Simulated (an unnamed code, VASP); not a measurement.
## GaAs: VASP beside the unnamed code

One calculation is typed for both programs; each brings its own data sets. How far apart do they land? The cell is taken from a series of runs on this material, whose earlier steps may have relaxed, scaled, displaced or heated it; both programs get it as it stands.

Method: plane waves, with VASP 6.6.1 beside it; PBE, in the unnamed code.

## 1. Set-up

Symmetry: F-43m, No. 216, cubic system. Conventional cell: a = 5.654 Å, b = 5.654 Å, c = 5.654 Å, α = 90.00°, β = 90.00°, γ = 90.00°. Nearest to Ga lie 4 As at 2.45 Å. Nearest to As lie 4 Ga at 2.45 Å. Farther neighbours are not listed.

## 2. VASP: zone-centre phonons, PBE

Second derivatives magnify differences that forces hide, and they need a tight electronic threshold.

Lines of VASP's logs that name or quote its potential files are left out.

INCAR

```
SYSTEM = GaAs
PREC = Accurate
ENCUT = 500
EDIFF = 1E-08
NELM = 120
ISMEAR = 0
SIGMA = 0.01
LREAL = .FALSE.
ALGO = Normal
GGA = PE
NBANDS = 15
LORBIT = 11
LWAVE = .FALSE.
LCHARG = .FALSE.
ISIF = 2
IBRION = 8
LEPSILON = .TRUE.
LASPH = .TRUE.
GGA_COMPAT = .FALSE.
EFERMI = MIDGAP
KPAR = 2
```

POSCAR

```
GaAs
1.0
    0.0000000000      2.8268500000      2.8268500000
    2.8268500000      0.0000000000      2.8268500000
    2.8268500000      2.8268500000      0.0000000000
Ga As
1 1
Direct
    0.0000000000      0.0000000000      0.0000000000
    0.2500000000      0.2500000000      0.2500000000
```

KPOINTS

```
Automatic mesh
0
Gamma
12 12 12
0 0 0
```

The projector-augmented-wave data sets are Ga_d and As (PBE family, release 64).

Run with:

```
> mpirun -np 2 vasp_std
```

Numbers of over 12 decimals in the logs are rounded to 6 here.

The program printed:

```text
[banner, memory and clock lines left out]
running    2 mpi-ranks, on    1 nodes
 distrk:  each k-point on    1 cores,    2 groups
 distr:  one band on    1 cores,    1 groups

 POSCAR found type information on POSCAR GaAs
 POSCAR found :  2 types and       2 ions
 LDA part: xc-table for (Slater+PW92), standard interpolation
 POSCAR, INCAR and KPOINTS ok, starting setup
 FFT: planning ... GRIDC
 FFT: planning ... GRID_SOFT
 FFT: planning ... GRID
 WAVECAR not read
 entering main loop
       N       E                     dE             d eps       ncg     rms          rms(c)
DAV:   1     0.845284866117E+02    0.84528E+02   -0.89132E+03  2184   0.162E+03
DAV:   2    -0.178047008701E+01   -0.86309E+02   -0.82514E+02  2384   0.317E+02
DAV:   3    -0.830995495835E+01   -0.65295E+01   -0.65051E+01  2664   0.702E+01
DAV:   4    -0.840946803570E+01   -0.99513E-01   -0.99493E-01  2535   0.962E+00
DAV:   5    -0.841089738120E+01   -0.14293E-02   -0.14293E-02  2846   0.104E+00    0.290E+00
DAV:   6    -0.827006368935E+01    0.14083E+00   -0.22270E-01  3343   0.842E+00    0.175E+00
DAV:   7    -0.825035350470E+01    0.19710E-01   -0.65512E-02  2797   0.192E+00    0.562E-01
DAV:   8    -0.825116193515E+01   -0.80843E-03   -0.10288E-02  2636   0.122E+00    0.108E-01
DAV:   9    -0.825155778034E+01   -0.39585E-03   -0.97741E-04  2566   0.384E-01    0.516E-02
DAV:  10    -0.825162052090E+01   -0.62741E-04   -0.72075E-05  2906   0.911E-02    0.279E-02
DAV:  11    -0.825167069802E+01   -0.50177E-04   -0.72159E-05  2419   0.658E-02    0.317E-03
DAV:  12    -0.825167103875E+01   -0.34072E-06   -0.11954E-06  2692   0.158E-02    0.138E-03
DAV:  13    -0.825167135816E+01   -0.31941E-06   -0.50021E-07  2594   0.512E-03    0.649E-04
DAV:  14    -0.825167134914E+01    0.90172E-08   -0.79273E-09  2172   0.101E-03
   1 F= -.82516713E+01 E0= -.82516713E+01  d E =0.000000E+00
 Linear response reoptimize wavefunctions to high precision
DAV:   1    -0.825167138474E+01   -0.35599E-07   -0.32663E-09  2573   0.505E-04
DAV:   2    -0.825167138475E+01   -0.10459E-10   -0.74809E-11  1780   0.681E-05
 Linear response G [H, r] |phi>, progress :
  Direction:   1
       N       E                     dE             d eps       ncg     rms
RMM:   1    -0.421072098644E+02   -0.42107E+02    0.23011E+02  2526   0.226E+02
RMM:   2    -0.530112051950E+02   -0.10904E+02   -0.37679E+01  4439   0.348E+01
RMM:   3    -0.538006865439E+02   -0.78948E+00   -0.24305E+00  4298   0.817E+00
RMM:   4    -0.538252154651E+02   -0.24529E-01   -0.13180E-01  4611   0.248E+00
RMM:   5    -0.538292156257E+02   -0.40002E-02    0.54862E-03  4673   0.612E-01
RMM:   6    -0.538307899270E+02   -0.15743E-02    0.41976E-03  4784   0.192E-01
RMM:   7    -0.538310855463E+02   -0.29562E-03    0.23844E-03  4828   0.643E-02
RMM:   8    -0.538312940952E+02   -0.20855E-03    0.46897E-04  4894   0.250E-02
RMM:   9    -0.538313338171E+02   -0.39722E-04    0.93037E-05  4846   0.114E-02
RMM:  10    -0.538313539749E+02   -0.20158E-04   -0.10471E-04  4707   0.639E-03
RMM:  11    -0.538313483611E+02    0.56138E-05   -0.47878E-05  4148   0.445E-03
RMM:  12    -0.538313504562E+02   -0.20951E-05   -0.68753E-05  3574   0.362E-03
RMM:  13    -0.538313457960E+02    0.46603E-05   -0.22043E-05  3040   0.331E-03
RMM:  14    -0.538313460258E+02   -0.22986E-06   -0.24430E-05  2795   0.311E-03
RMM:  15    -0.538313473979E+02   -0.13721E-05   -0.38128E-05  2659   0.307E-03
RMM:  16    -0.538313472564E+02    0.14148E-06   -0.36829E-05  2565   0.298E-03
RMM:  17    -0.538313465849E+02    0.67148E-06   -0.29358E-05  2494   0.300E-03
 Linear response G [H, r] |phi>, progress :
  Direction:   2
       N       E                     dE             d eps       ncg     rms
RMM:   1    -0.415527903394E+02   -0.41553E+02    0.20209E+02  2553   0.226E+02
RMM:   2    -0.553491593186E+02   -0.13796E+02   -0.30992E+01  4415   0.339E+01
RMM:   3    -0.566818096465E+02   -0.13327E+01   -0.22858E+00  4306   0.801E+00
RMM:   4    -0.567081119063E+02   -0.26302E-01   -0.10505E-01  4589   0.240E+00
RMM:   5    -0.567135224289E+02   -0.54105E-02    0.64233E-03  4582   0.592E-01
RMM:   6    -0.567151620052E+02   -0.16396E-02    0.41926E-03  4724   0.180E-01
RMM:   7    -0.567154374545E+02   -0.27545E-03    0.24343E-03  4763   0.592E-02
RMM:   8    -0.567156406483E+02   -0.20319E-03    0.55416E-04  4823   0.224E-02
RMM:   9    -0.567156852821E+02   -0.44634E-04    0.12388E-04  4817   0.984E-03
RMM:  10    -0.567156899016E+02   -0.46195E-05    0.81221E-05  4631   0.536E-03
RMM:  11    -0.567156946491E+02   -0.47476E-05    0.34153E-05  4198   0.342E-03
RMM:  12    -0.567156977059E+02   -0.30568E-05    0.37702E-06  3682   0.276E-03
RMM:  13    -0.567156989735E+02   -0.12675E-05   -0.89500E-06  3133   0.234E-03
RMM:  14    -0.567156989285E+02    0.44962E-07   -0.84203E-06  2827   0.230E-03
RMM:  15    -0.567156991052E+02   -0.17672E-06   -0.10176E-05  2660   0.215E-03
RMM:  16    -0.567156985607E+02    0.54449E-06   -0.52249E-06  2588   0.221E-03
[...]
change of polarisation eV/A/(eV/A) component  1 :     4.930     2.412     0.509
 dielectric tensor                  component  1 :    20.745     9.660     2.040
 Linear response to external field (no local field effect), progress :
  Direction:   2
       N       E                     dE             d eps       ncg     rms          rms(c)
[...]
RMM:  12    -0.222023082400E+01    0.14470E-05    0.14123E-07 15270   0.230E-04    0.138E-05
RMM:  13    -0.222023081788E+01    0.61270E-08    0.60508E-09  8876   0.107E-04    0.292E-06
 change of polarisation eV/A/(eV/A) component  1 :     4.155     1.008     0.493
 dielectric tensor                  component  1 :    17.642     4.037     1.973
 Linear response to external field, progress :
  Direction:   2
       N       E                     dE             d eps       ncg     rms          rms(c)
RMM:   1    -0.247827445769E+00   -0.24783E+00    0.57092E+00  9052   0.802E+00
RMM:   2    -0.212462605617E+01   -0.18768E+01   -0.44434E-02 16273   0.182E+00    0.166E+00
RMM:   3    -0.211264863500E+01    0.11977E-01   -0.31009E-02 16827   0.102E+00    0.101E+00
RMM:   4    -0.220212538282E+01   -0.89477E-01   -0.34777E-02 16802   0.119E+00    0.134E-01
RMM:   5    -0.221077745201E+01   -0.86521E-02   -0.19850E-03 16947   0.314E-01    0.369E-02
RMM:   6    -0.221922477085E+01   -0.84473E-02   -0.17205E-04 17417   0.108E-01    0.228E-02
RMM:   7    -0.221970719930E+01   -0.48243E-03   -0.25396E-05 16224   0.437E-02    0.353E-03
RMM:   8    -0.222030462736E+01   -0.59743E-03    0.66704E-06 18012   0.142E-02    0.126E-03
RMM:   9    -0.222025366252E+01    0.50965E-04    0.23632E-06 16896   0.475E-03    0.544E-04
RMM:  10    -0.222024029622E+01    0.13366E-04    0.15293E-06 17636   0.164E-03    0.138E-04
RMM:  11    -0.222023059079E+01    0.97054E-05    0.27335E-07 17708   0.633E-04    0.258E-05
RMM:  12    -0.222022935653E+01    0.12343E-05    0.10568E-07 15188   0.228E-04    0.132E-05
RMM:  13    -0.222022942473E+01   -0.68198E-07    0.21629E-08  8750   0.106E-04    0.264E-06
 change of polarisation eV/A/(eV/A) component  2 :     0.918     4.155     0.486
 dielectric tensor                  component  2 :     3.677    17.642     1.946
 Linear response to external field, progress :
  Direction:   3
       N       E                     dE             d eps       ncg     rms          rms(c)
RMM:   1    -0.245126598553E+00   -0.24513E+00    0.57362E+00  9050   0.802E+00
RMM:   2    -0.212442408731E+01   -0.18793E+01   -0.42869E-02 16269   0.182E+00    0.166E+00
RMM:   3    -0.211265548671E+01    0.11769E-01   -0.31144E-02 16827   0.102E+00    0.101E+00
RMM:   4    -0.220216926213E+01   -0.89514E-01   -0.34761E-02 16800   0.119E+00    0.134E-01
RMM:   5    -0.221071850703E+01   -0.85492E-02   -0.20114E-03 16937   0.314E-01    0.372E-02
RMM:   6    -0.221922048571E+01   -0.85020E-02   -0.16242E-04 17419   0.108E-01    0.228E-02
RMM:   7    -0.221970779633E+01   -0.48731E-03   -0.27222E-05 16215   0.437E-02    0.351E-03
RMM:   8    -0.222030519621E+01   -0.59740E-03    0.81668E-06 18010   0.142E-02    0.126E-03
RMM:   9    -0.222025406697E+01    0.51129E-04    0.27211E-06 16901   0.475E-03    0.543E-04
RMM:  10    -0.222024062905E+01    0.13438E-04    0.18235E-06 17630   0.164E-03    0.137E-04
RMM:  11    -0.222023099021E+01    0.96388E-05    0.24968E-07 17699   0.632E-04    0.257E-05
RMM:  12    -0.222022976123E+01    0.12290E-05    0.22871E-07 15160   0.227E-04    0.129E-05
RMM:  13    -0.222022986894E+01   -0.10771E-06    0.75709E-08  8766   0.106E-04    0.243E-06
 change of polarisation eV/A/(eV/A) component  3 :     0.764     0.736     4.155
 dielectric tensor                  component  3 :     3.062     2.949    17.642
 Linear response DOF=           2
 Linear response progress:
  Degree of freedom:   1/  2
       N       E                     dE             d eps       ncg     rms          rms(c)
RMM:   1    -0.164538510272E+00   -0.16454E+00    0.79269E-02 10646   0.807E+00
RMM:   2    -0.163194582643E+00    0.13439E-02   -0.24805E-02 16051   0.135E+00    0.421E-02
RMM:   3    -0.163461978778E+00   -0.26740E-03   -0.34313E-03 16825   0.402E-01    0.273E-02
RMM:   4    -0.163297811693E+00    0.16417E-03   -0.15557E-03 17725   0.173E-01    0.865E-03
RMM:   5    -0.163285744281E+00    0.12067E-04   -0.49699E-05 17647   0.443E-02    0.382E-03
RMM:   6    -0.163295790768E+00   -0.10046E-04    0.89626E-06 16900   0.171E-02    0.507E-04
RMM:   7    -0.163296162268E+00   -0.37150E-06    0.59872E-06 17568   0.714E-03    0.291E-04
RMM:   8    -0.163299206456E+00   -0.30442E-05    0.47536E-06 16842   0.303E-03    0.692E-05
RMM:   9    -0.163299958858E+00   -0.75240E-06    0.22983E-06 17477   0.131E-03    0.250E-05
RMM:  10    -0.163300254939E+00   -0.29608E-06    0.14766E-06 17404   0.604E-04    0.107E-05
RMM:  11    -0.163300350046E+00   -0.95107E-07    0.70741E-07 16722   0.278E-04    0.449E-06
RMM:  12    -0.163300369050E+00   -0.19004E-07    0.63199E-07 17564   0.134E-04    0.341E-06
RMM:  13    -0.163300447012E+00   -0.77962E-07    0.30034E-07 17495   0.663E-05    0.169E-06
RMM:  14    -0.163300472449E+00   -0.25437E-07    0.22913E-07 17379   0.351E-05    0.420E-07
RMM:  15    -0.163300494517E+00   -0.22069E-07    0.77628E-08 15628   0.201E-05    0.875E-08
 first order change of Fermi-energy  -0.10797E+01
 force on displaced ion       1 direction 1 :  -9.498   0.000   0.000
 Born effective charge ion    1 direction 1 :   2.118   0.000   0.000
 Linear response progress:
  Degree of freedom:   2/  2
       N       E                     dE             d eps       ncg     rms          rms(c)
RMM:   1    -0.442251428390E-01   -0.44225E-01    0.63277E-02 18577   0.150E+00
RMM:   2    -0.434788003269E-01    0.74634E-03   -0.40560E-03 15060   0.389E-01    0.808E-02
RMM:   3    -0.435112192393E-01   -0.32419E-04   -0.30878E-04 16841   0.121E-01    0.459E-02
RMM:   4    -0.437924276536E-01   -0.28121E-03   -0.28627E-05 16906   0.551E-02    0.447E-03
RMM:   5    -0.438064501735E-01   -0.14023E-04   -0.32478E-07 17290   0.151E-02    0.238E-03
RMM:   6    -0.437942193132E-01    0.12231E-04   -0.10416E-06 16572   0.530E-03    0.590E-04
RMM:   7    -0.437935932625E-01    0.62605E-06   -0.18680E-07 17145   0.189E-03    0.195E-04
RMM:   8    -0.437929802613E-01    0.61300E-06   -0.34929E-08 16487   0.776E-04    0.467E-05
RMM:   9    -0.437929045701E-01    0.75691E-07    0.20938E-08 16956   0.285E-04    0.745E-06
RMM:  10    -0.437928494960E-01    0.55074E-07   -0.17100E-09 17030   0.105E-04    0.395E-06
RMM:  11    -0.437928574251E-01   -0.79291E-08   -0.33099E-09 16884   0.424E-05    0.127E-06
 first order change of Fermi-energy   0.10800E+01
 force on displaced ion       2 direction 1 :  -9.547  -0.000  -0.000
 Born effective charge ion    2 direction 1 :  -2.178   0.000   0.000
 Born effective charges drift removed
 Linear response finished
```

From OUTCAR (step 2):

```text
ion  position               nearest neighbor table
   1  0.000  0.000  0.000-   2 2.45   2 2.45   2 2.45   2 2.45
   2  0.250  0.250  0.250-   1 2.45   1 2.45   1 2.45   1 2.45

  LATTYP: Found a face centered cubic cell.
 ALAT       =     5.6537000000

 Subroutine GETGRP returns: Found 24 space group operations
 (whereof 24 operations were pure point group operations)

The static configuration has the point symmetry T_d .

 Found     72 irreducible k-points:

   k-points           NKPTS =     72   k-points in BZ     NKDIM =     72   number of bands    NBANDS=     15

   dimension x,y,z NGX =    30 NGY =   30 NGZ =   30
   dimension x,y,z NGXF=    60 NGYF=   60 NGZF=   60

   ENCUT  =  500.0 eV  36.75 Ry    6.06 a.u.   7.29  7.29  7.29*2*pi/ulx,y,z

   NELECT =      18.0000    total number of electrons

 k-points in reciprocal lattice and weights: Automatic mesh
   0.00000000  0.00000000  0.00000000       0.001
   0.08333333  0.00000000  0.00000000       0.005
   0.16666667  0.00000000  0.00000000       0.005
   0.25000000  0.00000000  0.00000000       0.005
   0.33333333  0.00000000  0.00000000       0.005
   0.41666667  0.00000000  0.00000000       0.005
   0.50000000  0.00000000  0.00000000       0.002
   0.08333333  0.08333333  0.00000000       0.003
   0.16666667  0.08333333  0.00000000       0.014
[...]
-0.33333333  0.50000000  0.16666667       0.007
  -0.25000000  0.50000000  0.25000000       0.003

 average (electrostatic) potential at core
       1 -66.3910       2 -50.3288

  Total        0.9813318      0.9813318      0.9813318     -0.0000000     -0.0000000      0.0000000
  in kB       34.8007150     34.8007150     34.8007150     -0.0000000     -0.0000000      0.0000000
  external PRESSURE =      34.8007150 kB  Pullay stress =       0.0000000 kB

  energy-cutoff  :      500.00
  volume of cell :       45.18
      direct lattice vectors                 reciprocal lattice vectors
     0.000000000  2.826850000  2.826850000    -0.176875321  0.176875321  0.176875321
     2.826850000  0.000000000  2.826850000     0.176875321 -0.176875321  0.176875321
     2.826850000  2.826850000  0.000000000     0.176875321  0.176875321 -0.176875321

 POSITION                                       TOTAL-FORCE (eV/Angst)
 -----------------------------------------------------------------------------------
      0.00000      0.00000      0.00000         0.000000     -0.000000     -0.000000
      1.41342      1.41342      1.41342        -0.000000      0.000000      0.000000
 -----------------------------------------------------------------------------------
    total drift:                               -0.000000     -0.000000     -0.000000

 MACROSCOPIC STATIC DIELECTRIC TENSOR (including local field effects in DFT)
 ------------------------------------------------------
          17.641517    -0.000000    -0.000000
           0.000000    17.641517     0.000000
          -0.000000     0.000000    17.641517
 ------------------------------------------------------

 PIEZOELECTRIC TENSOR (including local field effects)  for field in x, y, z        (C/m^2)
          XX          YY          ZZ          XY          YZ          ZX
  --------------------------------------------------------------------------------
  x    -0.00000    -0.00000    -0.00000     0.00000    -0.84399     0.00000
  y    -0.00000    -0.00000     0.00000     0.00000     0.00000    -0.84399
  z     0.00000    -0.00000    -0.00000    -0.84399     0.00000     0.00000

 BORN EFFECTIVE CHARGES (including local field effects) (in |e|, cummulative output)
 ---------------------------------------------------------------------------------
 ion    1
    1     2.14352     0.00000     0.00000
    2    -0.00000     2.14352     0.00000
    3    -0.00000    -0.00000     2.14352
 ion    2
    1    -2.14352    -0.00000    -0.00000
    2     0.00000    -2.14352    -0.00000
    3     0.00000     0.00000    -2.14352

 Eigenvectors and eigenvalues of the dynamical matrix
 ----------------------------------------------------

   1 f  =    8.027261 THz    50.436771 2PiTHz  267.760621 cm-1    33.198071 meV
             X         Y         Z           dx          dy          dz
      0.000000  0.000000  0.000000     0.000000   -0.718799   -0.000000
      1.413425  1.413425  1.413425     0.000000    0.695218    0.000000

   2 f  =    8.027261 THz    50.436771 2PiTHz  267.760621 cm-1    33.198071 meV
             X         Y         Z           dx          dy          dz
      0.000000  0.000000  0.000000    -0.000000   -0.000000    0.718799
      1.413425  1.413425  1.413425     0.000000    0.000000   -0.695218

   3 f  =    8.027261 THz    50.436771 2PiTHz  267.760621 cm-1    33.198071 meV
             X         Y         Z           dx          dy          dz
      0.000000  0.000000  0.000000     0.718799   -0.000000    0.000000
      1.413425  1.413425  1.413425    -0.695218    0.000000    0.000000

   4 f/i=    0.010435 THz     0.065567 2PiTHz    0.348086 cm-1     0.043157 meV
             X         Y         Z           dx          dy          dz
      0.000000  0.000000  0.000000     0.064351    0.043758   -0.690849
      1.413425  1.413425  1.413425     0.066534    0.045243   -0.714282

   5 f/i=    0.010435 THz     0.065567 2PiTHz    0.348086 cm-1     0.043157 meV
             X         Y         Z           dx          dy          dz
      0.000000  0.000000  0.000000    -0.615976    0.320195   -0.037096
      1.413425  1.413425  1.413425    -0.636870    0.331056   -0.038354

   6 f/i=    0.010435 THz     0.065567 2PiTHz    0.348086 cm-1     0.043157 meV
             X         Y         Z           dx          dy          dz
      0.000000  0.000000  0.000000     0.315848    0.615539    0.068409
      1.413425  1.413425  1.413425     0.326561    0.636418    0.070729

 MACROSCOPIC STATIC DIELECTRIC TENSOR IONIC CONTRIBUTION
 ------------------------------------------------------
           1.932537     0.000000    -0.000000
           0.000000     1.932537    -0.000000
          -0.000000     0.000000     1.932537
 ------------------------------------------------------

 ELASTIC MODULI CONTR FROM IONIC RELAXATION (kBar)
 Direction    XX          YY          ZZ          XY          YZ          ZX
 --------------------------------------------------------------------------------
 XX          -0.0000      0.0000      0.0000      0.0000      0.0000     -0.0000
 YY           0.0000     -0.0000     -0.0000      0.0000     -0.0000      0.0000
 ZZ           0.0000     -0.0000     -0.0000      0.0000      0.0000      0.0000
 XY           0.0000      0.0000      0.0000   -218.3963      0.0000      0.0000
 YZ           0.0000     -0.0000      0.0000      0.0000   -218.3963      0.0000
 ZX          -0.0000      0.0000      0.0000      0.0000      0.0000   -218.3963
 --------------------------------------------------------------------------------

 PIEZOELECTRIC TENSOR IONIC CONTR  for field in x, y, z        (C/m^2)
          XX          YY          ZZ          XY          YZ          ZX
  --------------------------------------------------------------------------------
  x    -0.00000     0.00000    -0.00000     0.00000     0.61131     0.00000
  y     0.00000    -0.00000    -0.00000     0.00000    -0.00000     0.61131
  z    -0.00000    -0.00000    -0.00000     0.61131    -0.00000    -0.00000
```

With a direct gap this small, the dielectric response converges slowly with the mesh, so tensor and charges are uncertain; a mesh that holds the point of the least gap tends to give too large a tensor.

## A fault in the set-up: too coarse a k mesh for the dielectric tensor

The dielectric tensor of VASP's phonon run in step 2 comes from a 12×12×12 mesh. It converges far more slowly with the k mesh than the energy does, because the transitions with the least energy weigh most and often lie in a small part of the zone. VASP doesn't warn of that, so only denser meshes can show it.

The rerun has a denser mesh (without the modes, to save time). Changes to INCAR:

```diff
-IBRION = 8
-KPAR = 2
```

KPOINTS:

```
Automatic mesh
0
Gamma
48 48 48
0 0 0
```

VASP rounds the bands to 16 for these ranks. Before and after:

| run | k mesh | ε∞ xx | Born charge xx of the first Ga (e) | Born charge xx of the first As (e) |
| --- | --- | --- | --- | --- |
| first run | 12×12×12 | 17.642 | 2.144 | -2.144 |
| the same again | 12×12×12 | 17.642 | 2.144 | -2.144 |
| test | 18×18×18 | 14.558 | 2.116 | -2.116 |
| test | 24×24×24 | 13.921 | 2.112 | -2.112 |
| test | 36×36×36 | 13.666 | 2.111 | -2.111 |
| rerun | 48×48×48 | 13.627 | 2.112 | -2.112 |

The last two rows agree within 0.039 in ε∞ and 0.001 e, so these results are converged in this setting to about that. The first run was on 2 MPI ranks of AMD EPYC 9R45 (Zen 5), shared host. The new runs used another build of VASP 6.6.1, and the rerun was on 8 MPI ranks of AMD EPYC (Zen 4) in a virtual machine, shared host.

ε∞ xx goes from 17.642 to 13.627 (-22.8 %). These values supersede the first ones. Other numbers and conclusions that rest on the first run may be off too.

[end of part 1 of 2]

[Lines on the potential files, build, host, timing and source positions are cut from VASP's logs without a mark.]

[Logs are printed without paths, hosts, clocks, repeated set-up lines and the standing remarks that a program may print on its own settings, such as how far it seeks lower states.]

[Hosts, paths, dates, database ids (printed as entryN), source tags and the programs' standing remarks are cut or masked in the printed files.]

[VASP runs that did not converge can be left out without a line of their own.]
